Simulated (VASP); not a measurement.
Crystal: MgCdO.

```
CELL_PARAMETERS angstrom
3.61227 0.00000 0.00000
0.00000 3.61227 0.00000
0.00000 0.00000 6.21137
ATOMIC_POSITIONS crystal
Mg 0.00000 0.50000 0.62777
Mg 0.50000 0.00000 0.37223
Cd 0.00000 0.50000 0.16687
Cd 0.50000 0.00000 0.83313
O 0.00000 0.00000 0.00000
O 0.50000 0.50000 0.00000
```

Base run:

* Program: VASP 6.6.1
* Functional: PBE
* Potentials or basis: VASP PAW PBE potentials, release 64 (Mg_sv, Cd_sv_GW, O)
* Cutoff: 600 eV
* k mesh: 6 × 6 × 4
* Occupations: gaussian, width 0.1 eV
* Spin: no spin polarisation

Its results: band gap on the k mesh zero (band 36 reaches 6.60 eV, above the bottom of band 37 at 5.77 eV); pressure 32.4 GPa; largest force 3.256 eV/Å.

Task: The run is repeated on the same cell with these changes: potentials or basis from VASP PAW PBE potentials, release 64 (Mg_sv, Cd_sv_GW, O) to VASP PAW PBE potentials, release 64 (Mg, Cd, O); cutoff from 600 eV to 520 eV; further incar settings from ALGO = Normal; EDIFF = 1e-06; NBANDS = 45 to ALGO = Normal; EDIFF = 1e-06; NBANDS = 29; valence electrons from 72 to 40. What comes out?

Result: Band gap on the k mesh zero (band 20 reaches 4.84 eV, above the bottom of band 21 at 4.08 eV); pressure 35.1 GPa; largest force 3.597 eV/Å.

Caveats: forces of over 1 eV/Å act on the atoms, so gaps and moduli don't describe the material at rest; the cutoff is under 1.25 times the usual one of these potentials, so pressure, stress and relaxed cells hold a basis-set (Pulay) error (some runs).

Refining the calculation:

A setting needs another look in one of the VASP runs behind these results (MgCdO, PBE, 6×6×4 mesh, Mg_sv Cd_sv_GW). ENCUT = 600 eV leaves little margin over the default cutoff (ENMAX) of the Mg_sv potential. An incomplete basis shows most in the stress, where it acts as a false pressure (Pulay stress), and so also in a relaxed cell. The usual choice for stresses is about 1.3 times the largest ENMAX.

The run was repeated with this line in the INCAR, and nothing else changed:

```
ENCUT = 650
```

|  | first run | second run |
| --- | --- | --- |
| pressure (GPa) | 32.38 | 32.54 |
| largest force on an atom (eV/Å) | 3.256 | 3.253 |

Here the values hardly move, which could only be known by checking.

Both runs used VASP 6.6.1, the later one in a build with local bug fixes that don't change this comparison. The second took 190 s on one core of an Intel Xeon Platinum 8375C, on a shared host.

Launch command of the runs: `mpirun -np 1 vasp_std > vasp.out`
